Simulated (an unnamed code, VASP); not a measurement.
SiB5C in VASP and in the unnamed code

File INCAR:

```
PREC = Accurate ; ENCUT = 600
EDIFF = 1E-7 ; ISMEAR = 0
SIGMA = 0.2 ; LREAL = False
LASPH = True ; NELM = 120
ALGO = Normal ; ISIF = 3
LWAVE = False ; LCHARG = False
GGA = PE ; IBRION = 2
NSW = 36 ; EDIFFG = -0.08
GGA_COMPAT = False ; NELMIN = 4
```

The input KPOINTS:

```
Automatic mesh
0
Gamma
  4 4 4
```

File POSCAR:

```
SiB5C
1.0
    0.0000000000      3.3255095000      3.3255095000
    3.3255095000      0.0000000000      3.3255095000
    3.3255095000      3.3255095000      0.0000000000
Si B C
1 5 1
Direct
    0.2500000000      0.2500000000      0.2500000000
    0.8868233700      0.8868233700      0.8868233700
    0.8868233700      0.8868233700      0.3395299000
    0.8868233700      0.3395299000      0.8868233700
    0.3395299000      0.8868233700      0.8868233700
    0.7500000000      0.7500000000      0.7500000000
    0.5000000000      0.5000000000      0.5000000000
```

Input for the unnamed code:

```yaml
crystal:
  lattice:
    - [0.0, 3.3255095, 3.3255095]
    - [3.3255095, 0.0, 3.3255095]
    - [3.3255095, 3.3255095, 0.0]
  atoms:
    - { symbol: Si, position: [0.25, 0.25, 0.25] }
    - { symbol: B, position: [0.88682337, 0.88682337, 0.88682337] }
    - { symbol: B, position: [0.88682337, 0.88682337, 0.3395299] }
    - { symbol: B, position: [0.88682337, 0.3395299, 0.88682337] }
    - { symbol: B, position: [0.3395299, 0.88682337, 0.88682337] }
    - { symbol: B, position: [0.75, 0.75, 0.75] }
    - { symbol: C, position: [0.5, 0.5, 0.5] }
basis:
  ecutwfc: 420
kpoints:
  mp_grid: { grid: [4, 4, 4] }
hamiltonian:
  xc: pbe
scf:
  occupations: { method: gaussian, width: 0.2 }
  lower_state_search: "off"
output:
  forces: true
  stress: true
  eigenvalues: true
relax:
  adjacent_minimum: "off"
  f_tol: 0.08
  max_steps: 16
  cell: { stress_tol: 0.8 }
```

Alike in both runs: task relaxation of cell and atoms; functional PBE; k mesh 4 × 4 × 4; occupations gaussian, width 0.2 eV; no spin polarisation.

```csv
,VASP,unnamed code
version,VASP 6.6.1,unnamed code
potentials or method,"VASP PAW PBE potentials, release 64 (Si, B, C), cutoff 600 eV","scalar-relativistic, plane waves, PAW"
valence electrons in the cell,23,23
```

The unnamed code gave:

| Quantity | Value |
| --- | --- |
| gap on the k mesh at the Fermi level, each at its own relaxed structure (eV) | none |
| relaxed volume (Å³/atom) | 8.88 |
| relaxed cell length with the largest relative difference (Å) | 4.446 |

**Question.** Which values does VASP return?

**Answer.** gap on the k mesh at the Fermi level, each at its own relaxed structure (eV): none; relaxed volume (Å³/atom): 8.88; relaxed cell length with the largest relative difference (Å): 4.447.

A gap of «none» marks a metal or a gap that the smearing closes.

The k mesh is coarse, so the values compare programs but aren't converged. Noted on VASP's run: the volume moved by over 15 %; too few bands were computed for a metal, which may touch its energy and stress.

Cost of the runs:

- unnamed code: 21 s of wall time on 1 thread of an Intel Xeon at 2.5 GHz (Skylake/Cascade Lake), started by `dft run input.yaml --threads 1 --pin off --max-ram 2560MiB --backend cpu --events-out ev --progress --plain --runs-dir out`.

Each time is that of a single run on a shared host, so it is rough. The unnamed code's time covers its whole relaxation, of 7 steps. The unnamed code was a development build. These times show the scale of the cost.

Follow-up:

The output of the VASP run above holds a warning:

```
Your highest band is occupied at some k-points! Unless you are
performing a calculation for an insulator or semiconductor, without
unoccupied bands, you have included TOO FEW BANDS!! Please increase
the parameter NBANDS in file INCAR to ensure that the highest band
is unoccupied at all k-points. It is always recommended to include
a few unoccupied bands to accelerate the convergence of
molecular-dynamics runs (even for insulators or semiconductors),
since the presence of unoccupied bands improves wavefunction
prediction and helps to suppress 'band-crossings'.
```

With 15 bands the highest one wasn't always empty. A run without an empty band can't tell whether further states should be occupied, and if they should, its results are off.

The run was repeated with this line in the INCAR, and nothing else changed:

```
NBANDS = 21
```

The warning no longer appears.

|  | first run | second run |
| --- | --- | --- |
| relaxed volume per atom (Å³) | 8.88 | 8.88 |
| relaxed length of the first cell vector (Å) | 4.447 | 4.447 |

Here the values hardly move, which could only be known by checking.

Both runs used VASP 6.6.1, the later one in a build with local bug fixes.
